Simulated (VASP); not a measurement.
# CdSe: G0W0 on PBE, by spin-orbit coupling

CdSe, F-43m (no. 216), 2 atoms in the cell.

| Spin-orbit coupling | Quasiparticle gap on the mesh (eV) | Gap of the starting point on the mesh (eV) | Quasiparticle gap at the zone centre (eV) | Starting gap at the zone centre (eV) | Correction of the gap between the band edges on the mesh (eV) | Time (s) |
|---|---|---|---|---|---|---|
| no | 1.10 | 0.49 | 1.10 | 0.49 | 0.61 | 16 |
| yes | 0.97 | 0.37 | 0.97 | 0.37 | 0.60 | 84 |

Limits: the mesh is coarse: neither the gap nor the screening is converged.

## Input of the first row

INCAR.step1:
```
PREC = Accurate ; ENCUT = 300
ISMEAR = 0 ; SIGMA = 0.05
LASPH = T ; LREAL = F
GGA = PE ; ALGO = Normal
EDIFF = 1E-8 ; NELM = 150
LWAVE = T ; LCHARG = F
KPAR = 4
```

INCAR.step2, as INCAR.step1 but for:
```
- ALGO = Normal
- NELM = 150
+ ALGO = Exact
+ NELM = 1
+ ISTART = 1
+ NBANDS = 164
+ LOPTICS = T
```

INCAR.step3:
```
PREC = Accurate ; ENCUT = 300
ISMEAR = 0 ; SIGMA = 0.05
LASPH = T ; LREAL = F
GGA = PE ; ALGO = EVGW0
NBANDS = 164 ; NBANDSGW = 13
ENCUTGW = 130 ; NOMEGA = 48
PRECFOCK = Fast ; ISTART = 1
LWAVE = F ; LCHARG = F
NELMGW = 1 ; KPAR = 4
```

KPOINTS:
```
k-points
0
Gamma
  3 3 3
```

POSCAR:
```
CdSe
1.0
    0.0000000000      3.0702711986      3.0702711986
    3.0702711986      0.0000000000      3.0702711986
    3.0702711986      3.0702711986      0.0000000000
Cd Se
1 1
Direct
    0.0000000000      0.0000000000      0.0000000000
    0.2500000000      0.2500000000      0.2500000000
```

Commands (each step's output is kept before the next begins):
```
cat potpaw_PBE.64/Cd_GW/POTCAR potpaw_PBE.64/Se_GW/POTCAR > POTCAR
cp INCAR.step1 INCAR
mpirun -np 4 vasp_std > vasp.out
cp INCAR.step2 INCAR
mpirun -np 4 vasp_std > vasp.out
cp INCAR.step3 INCAR
mpirun -np 4 vasp_std > vasp.out
```

Changes of the last row against the first:
```
(step 1)
+ LSORBIT = True
+ GGA_COMPAT = False
+ MAGMOM = 0 0 0 0 0 0
(step 2)
- NBANDS = 164
+ LSORBIT = True
+ GGA_COMPAT = False
+ MAGMOM = 0 0 0 0 0 0
+ NBANDS = 328
(step 3)
- NBANDS = 164
- NBANDSGW = 13
+ LSORBIT = True
+ GGA_COMPAT = False
+ MAGMOM = 0 0 0 0 0 0
+ NBANDS = 328
+ NBANDSGW = 26
- vasp_std
+ vasp_ncl
```

VASP 6.6.1 took 16 s on 4 cores (AMD EPYC 9R45 (Zen 5)), a shared host.

Refining the calculation:

There is a warning in the output of one of the VASP runs behind these results (CdSe, GW on PBE, 3×3×3 mesh):

```
Automatic setting of frequency mesh for GW failed. Frequency mesh
properly not suitable for determining QP energies. Consider
increasing number of kpoints.
```

The frequency grid, with NOMEGA = 48 and OMEGAMAX left to VASP, is too coarse for a Kohn–Sham gap of 0.49 eV. The warning speaks of k-points, but it appears when OMEGAMAX/NOMEGA is more than about half the Kohn–Sham gap, and a denser frequency grid ends it on the same k mesh.

The run was repeated with these lines in the INCAR, all else as before:

```
NOMEGA = 144
OMEGAMAX = 30
```

The warning no longer appears. A third run, with NOMEGA = 240, tests whether that is enough.

|  | first run | second run | third run |
| --- | --- | --- | --- |
| quasiparticle gap (eV) | 1.10 | 1.09 | 1.08 |

Here the coarse grid did little harm: the three gaps lie within 0.02 eV. That could only be known by checking. The k mesh, the bands and the response cutoff are unchanged, so this says nothing about their convergence.

All runs used VASP 6.6.1, the later ones in a build with local bug fixes that don't change this comparison. The second took 50 s on one core of an Intel Xeon 6975P-C, on a shared host.
